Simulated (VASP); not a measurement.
**Ti: surface energy and work function by face**

Which face of Ti is cheapest, and which holds its electrons hardest?

Calculated with VASP 6.6.1; PBE; plane waves and PAW (Ti).

**1. Set-up**

The structure is hexagonal, space group P6_3/mmc (No. 194). Conventional cell: a = 2.950 Å, b = 2.950 Å, c = 4.685 Å, α = 90.00°, β = 90.00°, γ = 120.00°. Nearest to Ti lie 12 Ti at 2.90 to 2.95 Å.

**2. The bulk reference, job relaxation, k-mesh 15×15×8**

The bulk crystal is relaxed first, so that the slabs are cut at this functional's lattice.

INCAR

```
SYSTEM = Ti
PREC = Accurate
ENCUT = 420
EDIFF = 1E-06
NELM = 120
ISMEAR = 1
SIGMA = 0.15
LREAL = .FALSE.
ALGO = Normal
GGA = PE
NBANDS = 10
LASPH = .TRUE.
LORBIT = 11
LWAVE = .FALSE.
LCHARG = .FALSE.
KPAR = 4
IBRION = 2
NSW = 30
ISIF = 3
EDIFFG = -0.01
POTIM = 0.4
```

POSCAR

```
Ti
1.0
    2.9500000000      0.0000000000      0.0000000000
   -1.4750000000      2.5547749412      0.0000000000
    0.0000000000      0.0000000000      4.6846000000
Ti
2
Direct
    0.0000000000      0.0000000000      0.0000000000
    0.3333333333      0.6666666667      0.5000000000
```

KPOINTS

```
Automatic mesh
0
Gamma
15 15 8
0 0 0
```

Potentials, in the order of the species: Ti (PBE family, release 64).

Started as:

```
mpirun -np 4 vasp_std
```

The log of the run:

```text
[banner, memory and clock lines left out]
running    4 mpi-ranks, on    1 nodes
 distrk:  each k-point on    1 cores,    4 groups
 distr:  one band on    1 cores,    1 groups

 POSCAR found type information on POSCAR Ti
 POSCAR found :  1 types and       2 ions
 LDA part: xc-table for (Slater+PW92), standard interpolation
 POSCAR, INCAR and KPOINTS ok, starting setup
 FFT: planning ... GRIDC
 FFT: planning ... GRID_SOFT
 FFT: planning ... GRID
 WAVECAR not read
 entering main loop
       N       E                     dE             d eps       ncg     rms          rms(c)
DAV:   1     0.907609049413E+01    0.90761E+01   -0.28080E+03  2708   0.590E+02
DAV:   2    -0.167486505470E+02   -0.25825E+02   -0.24844E+02  2716   0.102E+02
DAV:   3    -0.177481985340E+02   -0.99955E+00   -0.96349E+00  3846   0.224E+01
DAV:   4    -0.177587278225E+02   -0.10529E-01   -0.10464E-01  3470   0.200E+00
DAV:   5    -0.177587622209E+02   -0.34398E-04   -0.34391E-04  3188   0.916E-02    0.151E+01
DAV:   6    -0.157678069236E+02    0.19910E+01   -0.46833E+00  2722   0.194E+01    0.399E+00
DAV:   7    -0.155286950557E+02    0.23911E+00   -0.10887E+00  3054   0.867E+00    0.694E-01
DAV:   8    -0.155146285856E+02    0.14066E-01   -0.21181E-02  2792   0.137E+00    0.234E-01
DAV:   9    -0.155125786985E+02    0.20499E-02   -0.52976E-03  3112   0.453E-01    0.505E-02
DAV:  10    -0.155125096750E+02    0.69023E-04   -0.15963E-04  3098   0.113E-01    0.105E-02
DAV:  11    -0.155125038316E+02    0.58434E-05   -0.78124E-06  3462   0.228E-02    0.284E-03
DAV:  12    -0.155125025268E+02    0.13048E-05   -0.40977E-07  1400   0.510E-03    0.679E-04
DAV:  13    -0.155125024541E+02    0.72724E-07   -0.82154E-08  1376   0.145E-03
   1 F= -.15512502E+02 E0= -.15513573E+02  d E =-.155125E+02
 curvature:   0.00 expect dE= 0.000E+00 dE for cont linesearch  0.000E+00
 trial: gam= 0.00000 g(F)=  0.353E-49 g(S)=  0.324E-01 ort = 0.000E+00 (trialstep = 0.100E+01)
 search vector abs. value=  0.324E-01
 bond charge predicted
       N       E                     dE             d eps       ncg     rms          rms(c)
DAV:   1    -0.155324453380E+02   -0.19943E-01   -0.80949E-01  2700   0.913E+00    0.136E+00
DAV:   2    -0.155235795135E+02    0.88658E-02   -0.19952E-02  2700   0.119E+00    0.522E-01
DAV:   3    -0.155221874291E+02    0.13921E-02   -0.38552E-03  2924   0.431E-01    0.107E-01
DAV:   4    -0.155221224733E+02    0.64956E-04   -0.52034E-04  2704   0.203E-01    0.104E-02
DAV:   5    -0.155220924178E+02    0.30056E-04   -0.31657E-05  2838   0.517E-02    0.507E-03
DAV:   6    -0.155220870499E+02    0.53679E-05   -0.14272E-06  1832   0.781E-03    0.210E-04
DAV:   7    -0.155220871864E+02   -0.13657E-06   -0.11024E-07  1354   0.330E-03
   2 F= -.15522087E+02 E0= -.15523014E+02  d E =-.958473E-02
[...]
3 F= -.15524149E+02 E0= -.15525112E+02  d E =-.116468E-01
[...]
4 F= -.15524146E+02 E0= -.15525110E+02  d E =-.116433E-01
[...]
5 F= -.15524182E+02 E0= -.15525151E+02  d E =-.361968E-04
 trial-energy change:   -0.000036  1 .order   -0.000037   -0.000044   -0.000029
 step:   2.6452(harm=  2.6452)  dis= 0.00000  next Energy=   -15.524208 (dE=-0.626E-04)
 bond charge predicted
       N       E                     dE             d eps       ncg     rms          rms(c)
DAV:   1    -0.155242173368E+02   -0.34548E-04   -0.24604E-03  2700   0.303E-01    0.197E-02
DAV:   2    -0.155242090379E+02    0.82988E-05   -0.15149E-05  3866   0.298E-02    0.103E-02
DAV:   3    -0.155242061155E+02    0.29224E-05   -0.70770E-06  3168   0.109E-02    0.787E-04
DAV:   4    -0.155242060846E+02    0.30944E-07   -0.13737E-07  1350   0.381E-03
   6 F= -.15524206E+02 E0= -.15525186E+02  d E =-.603013E-04
 curvature:  -1.29 expect dE=-0.106E-04 dE for cont linesearch -0.636E-07
 trial: gam= 0.01570 g(F)=  0.351E-50 g(S)=  0.815E-05 ort =-0.151E-05 (trialstep = 0.128E+01)
 search vector abs. value=  0.812E-05
 reached required accuracy - stopping structural energy minimisation
```

The job ended after 12 s (4 MPI ranks of Intel Xeon 6975P-C (Granite Rapids), shared host; peak memory 0.59 GiB).

Lines that name or quote the potential files are left out of all logs, and their timing lines are given in words.

From OUTCAR (step 2):

```text
ion  position               nearest neighbor table
   1  0.000  0.000  0.000-   2 2.90   2 2.90   2 2.90   2 2.90   2 2.90   2 2.90
   2  0.333  0.667  0.500-   1 2.90   1 2.90   1 2.90   1 2.90   1 2.90   1 2.90

  LATTYP: Found a hexagonal cell.
 ALAT       =     2.9500000000
 C/A-ratio  =     1.5880000000

 Subroutine GETGRP returns: Found 24 space group operations
 (whereof 12 operations were pure point group operations)

The static configuration has the point symmetry D_3h.
 The point group associated with its full space group is D_6h.

 Found    135 irreducible k-points:

   k-points           NKPTS =    135   k-points in BZ     NKDIM =    135   number of bands    NBANDS=     10

   dimension x,y,z NGX =    20 NGY =   20 NGZ =   32
   dimension x,y,z NGXF=    40 NGYF=   40 NGZF=   64

   ENCUT  =  420.0 eV  30.87 Ry    5.56 a.u.   4.93  4.93  7.83*2*pi/ulx,y,z

   NELECT =       8.0000    total number of electrons

 k-points in reciprocal lattice and weights: Automatic mesh
   0.00000000  0.00000000  0.00000000       0.001
   0.06666667  0.00000000  0.00000000       0.003
   0.13333333  0.00000000  0.00000000       0.003
   0.20000000  0.00000000  0.00000000       0.003
   0.26666667  0.00000000  0.00000000       0.003
   0.33333333  0.00000000  0.00000000       0.003
   0.40000000  0.00000000  0.00000000       0.003
   0.46666667  0.00000000  0.00000000       0.003
   0.06666667  0.06666667  0.00000000       0.003
[...]
0.33333333  0.26666667  0.50000000       0.007
   0.33333333  0.33333333  0.50000000       0.001

 average (electrostatic) potential at core
       1 -26.5282       2 -26.5282

 E-fermi :   3.1490

 k-point     1 :       0.0000    0.0000    0.0000
  band No.  band energies     occupation
      1      -3.0024      2.00000
      2       0.4570      2.00000
      3       3.8954     -0.00000
      4       3.8954     -0.00000
      5       3.9428     -0.00000
      6       4.0100     -0.00000
      7       4.3989     -0.00000
    ...

 k-point     2 :       0.0667    0.0000    0.0000
  band No.  band energies     occupation
      1      -2.8769      2.00000
      2       0.5558      2.00000
      3       3.6551     -0.00002
      4       3.6965     -0.00000
      5       3.9846     -0.00000
      6       4.1988     -0.00000
      7       4.3395     -0.00000
    ...

 k-point     3 :       0.1333    0.0000    0.0000
  band No.  band energies     occupation
      1      -2.5100      2.00000
      2       0.8263      2.00000
      3       3.1669      0.80061
      4       3.3003     -0.05195
      5       4.1491     -0.00000
      6       4.2450     -0.00000
      7       4.4757     -0.00000
      8       4.4850     -0.00000
    ...

  Total       -0.0124044     -0.0124044     -0.0107169      0.0000000     -0.0000000      0.0000000
  in kB       -0.5801198     -0.5801198     -0.5011981      0.0000000     -0.0000000      0.0000000
  external PRESSURE =      -0.5538126 kB  Pullay stress =       0.0000000 kB

  energy-cutoff  :      420.00
  volume of cell :       34.26
      direct lattice vectors                 reciprocal lattice vectors
     2.924731605  0.000000000  0.000000000     0.341911715  0.197402821 -0.000000000
    -1.462365803  2.532891869  0.000000000     0.000000000  0.394805642  0.000000000
     0.000000000  0.000000000  4.624512302    -0.000000000 -0.000000000  0.216239018

 POSITION                                       TOTAL-FORCE (eV/Angst)
 -----------------------------------------------------------------------------------
      0.00000      0.00000      0.00000        -0.000000     -0.000000      0.000000
     -0.00000      1.68859      2.31226         0.000000      0.000000     -0.000000
 -----------------------------------------------------------------------------------
    total drift:                                0.000000     -0.000000     -0.000000

  FREE ENERGIE OF THE ION-ELECTRON SYSTEM (eV)
  ---------------------------------------------------
  free  energy   TOTEN  =       -15.5242060846 eV

  energy  without entropy=      -15.5271471798  energy(sigma->0) =      -15.52518645

 reached required accuracy - stopping structural energy minimisation

 total charge
# of ion       s       p       d       tot
------------------------------------------
    1        0.552   0.598   2.380   3.530
    2        0.552   0.598   2.380   3.530
--------------------------------------------------
tot          1.105   1.195   4.760   7.060

[... 3 further parts left out ...]
```

CONTCAR:

```
Ti
   1.00000000000000
     2.9247316052353760    0.0000000000000000    0.0000000000000000
    -1.4623658026176880    2.5328918694200580    0.0000000000000000
     0.0000000000000000    0.0000000000000000    4.6245123022977017
  Ti
     2
Direct
     0.0000000000000000    0.0000000000000000    0.0000000000000000
     0.3333333332999970    0.6666666667000030    0.5000000000000000
```

The data set Ti keeps the semicore shell frozen, which is cheaper and a little less accurate. The run keeps the 24 symmetry operations of its start, so it cannot find a distortion of lower symmetry.

The steps of the relaxation:

```csv
step,energy less that of the first step (eV),largest force (eV/Å),pressure (GPa),volume (Å³)
1,0.0000,0.0000,-3.39,35.31
2,-0.0096,0.0000,1.55,33.80
3,-0.0116,0.0000,0.03,34.24
4,-0.0116,0.0000,-0.06,34.26
5,-0.0117,0.0000,-0.05,34.26
6,-0.0117,0.0000,-0.06,34.26
```

```csv
"conventional cell, symmetrised",before,after,change
a (Å),2.950,2.925,-0.9 %
b (Å),2.950,2.925,-0.9 %
c (Å),4.685,4.625,-1.3 %
volume (Å³/atom),17.65,17.13,-3.0 %
```

Final coordinates:

```xyz
2
Lattice="2.9247 0.0000 0.0000 -1.4624 2.5329 0.0000 0.0000 0.0000 4.6245" Properties=species:S:1:pos:R:3 pbc="T T T"
Ti    0.0000    0.0000    0.0000
Ti    0.0000    1.6886    2.3123
```

Numbers from this step:

```yaml
electronic_cycles: 35
electrons: 8
free_energy_toten: -15.52 eV
energy_at_zero_smearing: -15.53 eV
fermi_energy: 3.149 eV
labelled_metallic_from_the_levels_on_this_mesh: yes
```

The run ended after 6 ionic steps, 0.012 eV below its first step, once forces and stress met EDIFFG = -0.01.

Energy at zero smearing: -15.52519 eV.

**3. The bulk reference, job self-consistent run, k-mesh 18×18×10**

INCAR

```
SYSTEM = Ti
PREC = Normal
ENCUT = 320
EDIFF = 1E-06
NELM = 120
ISMEAR = 1
SIGMA = 0.15
LREAL = .FALSE.
ALGO = Fast
GGA = PE
NBANDS = 10
LASPH = .TRUE.
LORBIT = 11
LWAVE = .FALSE.
LCHARG = .FALSE.
KPAR = 4
```

POSCAR

```
Ti
1.0
    2.9247316052      0.0000000000      0.0000000000
   -1.4623658026      2.5328918694      0.0000000000
    0.0000000000      0.0000000000      4.6245123023
Ti
2
Direct
    0.0000000000      0.0000000000      0.0000000000
    0.3333333333      0.6666666667      0.5000000000
```

KPOINTS

```
Automatic mesh
0
Gamma
18 18 10
0 0 0
```

Started as:

```
mpirun -np 4 vasp_std
```

The log of the run:

```text
[... set-up lines as in an earlier step ...]
 entering main loop
       N       E                     dE             d eps       ncg     rms          rms(c)
DAV:   1     0.664286203342E+01    0.66429E+01   -0.24459E+03  4448   0.481E+02
DAV:   2    -0.167881505410E+02   -0.23431E+02   -0.22391E+02  4476   0.959E+01
DAV:   3    -0.176607742713E+02   -0.87262E+00   -0.85132E+00  6160   0.205E+01
DAV:   4    -0.176694434124E+02   -0.86691E-02   -0.86556E-02  5682   0.182E+00
DAV:   5    -0.176694728059E+02   -0.29393E-04   -0.29391E-04  5392   0.843E-02    0.156E+01
RMM:   6    -0.157529073858E+02    0.19166E+01   -0.34876E+00  4440   0.180E+01    0.423E+00
RMM:   7    -0.155180605717E+02    0.23485E+00   -0.17206E+00  4482   0.878E+00    0.107E+00
RMM:   8    -0.155216723155E+02   -0.36117E-02   -0.24226E-01  4624   0.484E+00    0.714E-01
RMM:   9    -0.155273837379E+02   -0.57114E-02   -0.10798E-01  4858   0.214E+00    0.589E-01
RMM:  10    -0.155243526169E+02    0.30311E-02   -0.30248E-02  4594   0.178E+00    0.712E-02
RMM:  11    -0.155245434141E+02   -0.19080E-03   -0.36875E-03  5085   0.307E-01    0.146E-02
RMM:  12    -0.155245715785E+02   -0.28164E-04   -0.38659E-04  5343   0.111E-01    0.558E-02
RMM:  13    -0.155245809985E+02   -0.94201E-05   -0.73619E-05  5276   0.541E-02    0.869E-03
RMM:  14    -0.155245807877E+02    0.21084E-06   -0.17266E-05  5043   0.214E-02    0.709E-04
RMM:  15    -0.155245813489E+02   -0.56121E-06   -0.22475E-06  3821   0.111E-02
   1 F= -.15524581E+02 E0= -.15525669E+02  d E =0.326327E-02
```

It took 4 s on 4 MPI ranks; peak memory 0.52 GiB.

OUTCAR, selected parts (step 3):

```text
  LATTYP: Found a hexagonal cell.
 ALAT       =     2.9247316052
 C/A-ratio  =     1.5811749338

 Found    222 irreducible k-points:

   k-points           NKPTS =    222   k-points in BZ     NKDIM =    222   number of bands    NBANDS=     10

   dimension x,y,z NGX =    14 NGY =   14 NGZ =   20
   dimension x,y,z NGXF=    28 NGYF=   28 NGZF=   40

   ENCUT  =  320.0 eV  23.52 Ry    4.85 a.u.   4.27  4.27  6.75*2*pi/ulx,y,z

   NELECT =       8.0000    total number of electrons

 E-fermi :   3.1514

 k-point     1 :       0.0000    0.0000    0.0000
  band No.  band energies     occupation
      1      -3.0024      2.00000
      2       0.4577      2.00000
      3       3.8952     -0.00000
      4       3.8952     -0.00000
      5       3.9437     -0.00000
      6       4.0121     -0.00000
      7       4.3987     -0.00000
    ...

 k-point     2 :       0.0556    0.0000    0.0000
  band No.  band energies     occupation
      1      -2.9150      2.00000
      2       0.5267      2.00000
      3       3.7077     -0.00000
      4       3.7674     -0.00000
      5       3.9573     -0.00000
      6       4.1644     -0.00000
      7       4.3556     -0.00000
    ...

  Total       -0.0195678     -0.0195678     -0.0071076      0.0000000      0.0000000     -0.0000000
  in kB       -0.9151336     -0.9151336     -0.3324015      0.0000000      0.0000000     -0.0000000
  external PRESSURE =      -0.7208896 kB  Pullay stress =       0.0000000 kB

  energy-cutoff  :      320.00
  volume of cell :       34.26
      direct lattice vectors                 reciprocal lattice vectors
     2.924731605  0.000000000  0.000000000     0.341911715  0.197402821  0.000000000
    -1.462365803  2.532891869  0.000000000     0.000000000  0.394805642  0.000000000
     0.000000000  0.000000000  4.624512302     0.000000000  0.000000000  0.216239018

 POSITION                                       TOTAL-FORCE (eV/Angst)
 -----------------------------------------------------------------------------------
      0.00000      0.00000      0.00000        -0.000000      0.000000      0.000000
     -0.00000      1.68859      2.31226         0.000000      0.000000      0.000000
 -----------------------------------------------------------------------------------
    total drift:                               -0.000000      0.000000     -0.000000

  FREE ENERGIE OF THE ION-ELECTRON SYSTEM (eV)
  ---------------------------------------------------
  free  energy   TOTEN  =       -15.5245813489 eV

  energy  without entropy=      -15.5278446227  energy(sigma->0) =      -15.52566911

 total charge
# of ion       s       p       d       tot
------------------------------------------
    1        0.552   0.597   2.381   3.530
    2        0.552   0.597   2.381   3.530
--------------------------------------------------
tot          1.105   1.194   4.762   7.060

[... 2 parts as in an earlier step ...]

[... 7 further parts left out ...]
```

Numbers from this step:

- electronic cycles: 15
- Fermi energy: 3.151 eV

Energy at zero smearing: -15.52567 eV.

The run ends at a pressure of -0.07 GPa.

(Part 1 of 5 ends here.)

[Lines on the potential files, build, host, timing and source positions are cut from VASP's logs without a mark.]

[Logs are printed without paths, hosts, clocks, repeated set-up lines and the standing remarks that a program may print on its own settings, such as how far it seeks lower states.]

[Hosts, paths, dates, database ids (printed as entryN), source tags and the programs' standing remarks are cut or masked in the printed files.]

[Runs that stopped without an error message from VASP are left out.]

[In band tables of VASP the shares of atoms and orbitals are scaled to a sum of 1 inside the atoms' spheres.]
